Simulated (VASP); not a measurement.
Write the native input for VASP 6.6.1 that does the following.

| Property | Result |
| --- | --- |
| Task | G0W0 quasiparticle levels |
| Functional | PBEsol |
| Potentials or basis | VASP PAW PBE potentials, release 64 (Cd_GW, Se_GW) |
| Cutoff | 500 eV |
| k mesh | 3 × 3 × 3 |
| Occupations | gaussian, width 0.01 eV |
| Spin | no spin polarisation |
| Dipole correction | no |
| GW scheme | G0W0 |
| GW iterations | 1 |
| Cutoff of the response function | 100 |
| Frequency points | 48 |
| Empty bands | 129 |
| Further INCAR settings | ALGO = EVGW0; EDIFF = 1e-08; NBANDS = 138 |

The system is CdSe.

```
CELL_PARAMETERS angstrom
-0.03856 3.03293 3.03293
3.03293 -0.03856 3.03293
3.03293 3.03293 -0.03856
ATOMIC_POSITIONS crystal
Cd 0.99867 0.99867 0.99867
Se 0.25133 0.25133 0.25133
```

The input as run:

POSCAR

```
CdSe
1.0
   -0.0385573958      3.0329264921      3.0329264921
    3.0329264921     -0.0385573958      3.0329264921
    3.0329264921      3.0329264921     -0.0385573958
Cd Se
1 1
Direct
   -0.0013282630     -0.0013282630     -0.0013282630
    0.2513282630      0.2513282630      0.2513282630
```

INCAR.step1

```
PREC = Accurate ; ENCUT = 500
EDIFF = 1E-8 ; ISMEAR = 0
SIGMA = 0.01 ; LREAL = False
LASPH = True ; NELM = 80
ALGO = Normal ; LWAVE = True
LCHARG = False ; GGA = PS
```

INCAR.step2

```
PREC = Accurate ; ENCUT = 500
EDIFF = 1E-8 ; ISMEAR = 0
SIGMA = 0.01 ; LREAL = False
LASPH = True ; NELM = 1
ALGO = Exact ; LWAVE = True
LCHARG = False ; GGA = PS
NBANDS = 138 ; LOPTICS = True
ISTART = 1
```

INCAR.step3

```
PREC = Accurate ; ENCUT = 500
EDIFF = 1E-8 ; ISMEAR = 0
SIGMA = 0.01 ; LREAL = False
LASPH = True ; ALGO = EVGW0
LWAVE = False ; LCHARG = False
GGA = PS ; NELMGW = 1
NBANDS = 138 ; ENCUTGW = 100.0
NOMEGA = 48 ; PRECFOCK = Fast
ISTART = 1 ; NBANDSGW = 17
```

KPOINTS

```
Automatic mesh
0
Gamma
  3 3 3
```

Potentials or basis: VASP PAW PBE potentials, release 64 (Cd_GW, Se_GW).

Run with:

```sh
$ cat potpaw_PBE.64/Cd_GW/POTCAR potpaw_PBE.64/Se_GW/POTCAR > POTCAR
$ cp INCAR.step1 INCAR
$ mpirun -np 1 vasp_std > vasp.out
$ cp INCAR.step2 INCAR
$ mpirun -np 1 vasp_std > vasp.out
$ cp INCAR.step3 INCAR
$ mpirun -np 1 vasp_std > vasp.out
```

It gave:

```yaml
Quasiparticle_gap: 1.01 eV
Least_direct_quasiparticle_gap: 1.01 eV
Band_gap_of_the_starting_levels_on_the_mesh: 0.35 eV
Least_direct_gap_of_the_starting_levels_on_the_mesh: 0.35 eV
```

Caveat: the k points lie up to 0.59 Å⁻¹ apart; screening cutoff and mesh are small and nothing is extrapolated, so the quasiparticle values aren't converged.

Run time: 90 s on 1 thread of AMD EPYC 9R45 96-Core Processor (Zen 5), with other jobs on the host, peak memory 0.54 GiB.

Refining the calculation:

There is a warning in the output of the VASP run above:

```
Automatic setting of frequency mesh for GW failed. Frequency mesh
properly not suitable for determining QP energies. Consider
increasing number of kpoints.
```

The frequency grid, with NOMEGA = 48 and OMEGAMAX left to VASP, is too coarse for a Kohn–Sham gap of 0.35 eV. The warning speaks of k-points, but it appears when OMEGAMAX/NOMEGA is more than about half the Kohn–Sham gap, and a denser frequency grid ends it on the same k mesh.

So the calculation was run again with these lines in the INCAR, all else as before:

```
NOMEGA = 192
OMEGAMAX = 30
```

The warning no longer appears. A third run, with NOMEGA = 288, tests whether that is enough.

|  | first run | second run | third run |
| --- | --- | --- | --- |
| quasiparticle gap (eV) | 1.01 | 1.00 | 0.99 |

Here the coarse grid did little harm: the three gaps lie within 0.02 eV. That could only be known by checking. The k mesh, the bands and the response cutoff are unchanged, so this says nothing about their convergence.

All runs used VASP 6.6.1, the later ones in a build with local bug fixes that don't change this comparison. The second took 78 s on one core of an Intel Xeon 6975P-C, on a shared host.
